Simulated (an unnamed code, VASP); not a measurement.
# One calculation of Fe3Co2, two programs

```xyz
10
Lattice="2.5072 0.0000 0.0000 -1.2536 2.1713 0.0000 0.0000 0.0000 21.2652" Properties=species:S:1:pos:R:3 pbc="T T T"
Fe    0.0000    1.4475    0.0000
Fe    0.0000    1.4475    4.2241
Fe    0.0000    1.4475    8.4498
Fe    0.0000    1.4475   12.8154
Fe    0.0000    1.4475   17.0411
Fe    1.2536    0.7238   10.6326
Co    1.2536    0.7238    2.1125
Co    1.2536    0.7238    6.3322
Co    1.2536    0.7238   14.9330
Co    1.2536    0.7238   19.1527
```

Alike in both runs: functional PBE; k mesh 6 × 6 × 1; occupations gaussian, width 0.1 eV; collinear spin.

The unnamed code relaxed the structure, and its values are those at the end. VASP's run is a single point on that final structure, the one shown.

|  | VASP | unnamed code |
| --- | --- | --- |
| version | VASP 6.6.1 | unnamed code |
| potentials or method | VASP PAW PBE potentials, release 64 (Fe_sv, Co_sv), cutoff 690 eV | scalar-relativistic, plane waves, PAW |
| valence electrons in the cell | 164 | 164 |

```csv
,VASP,unnamed code,unnamed code less VASP
gap on the k mesh at the Fermi level (eV),none,none,-
pressure (GPa),-1.6,0.0,+1.66
rms of the force components (eV/Å),0.004,0.001,-0.0035
net moment per atom (μB),2.20,2.22,+0.017
size of the moment on the site where the two differ most (μB),2.52,2.63,+0.103
```

Site moments also hang on the region over which each program counts them. A gap of «none» marks a metal or a gap that the smearing closes.

The k mesh is coarse, so the values compare programs but aren't converged. Noted on VASP's run: too few bands were computed for a metal, which may touch its energy and stress.

Cost of the runs:

|  | unnamed code | VASP |
| --- | --- | --- |
| wall time | 79 s | not given |
| run on | 4 threads | 1 core |
| processor | Intel Xeon at 2.7 GHz | Intel Xeon Platinum 8375C (Ice Lake) |
| launch command | `dft run input.yaml --threads 4 --pin off --max-ram 8192MiB --backend cpu --events-out ev --progress --plain --runs-dir out` | `mpirun -np 1 vasp_std > vasp.out` |

Each time is that of a single run on a host shared with other jobs, which can slow it. The unnamed code's time covers its whole relaxation, of 8 steps. The unnamed code was a development build. These times show the scale of the cost.

Follow-up:

There is a warning in the output of the VASP run above:

```
Your highest band is occupied at some k-points! Unless you are
performing a calculation for an insulator or semiconductor, without
unoccupied bands, you have included TOO FEW BANDS!! Please increase
the parameter NBANDS in file INCAR to ensure that the highest band
is unoccupied at all k-points. It is always recommended to include
a few unoccupied bands to accelerate the convergence of
molecular-dynamics runs (even for insulators or semiconductors),
since the presence of unoccupied bands improves wavefunction
prediction and helps to suppress 'band-crossings'.
```

With 97 bands the highest one wasn't always empty. A run without an empty band can't tell whether further states should be occupied, and if they should, its results are off.

The run was repeated with this line in the INCAR, all else as before:

```
NBANDS = 136
```

The warning no longer appears.

|  | first run | second run |
| --- | --- | --- |
| energy per atom, σ → 0 (eV) | -7.7481 | -7.7541 |
| pressure (GPa) | -1.63 | -1.30 |
| size of the cell's net moment (μB) | 22.03 | 22.20 |

With the change the net moment rises by 0.17 μB and the energy per atom falls by 0.0060 eV. As far as this setting goes, the second run's values are the better ones. The other settings and the input cell are as before, and weren't tested.

Both runs used VASP 6.6.1, the later one in a build with local bug fixes that don't change this comparison.
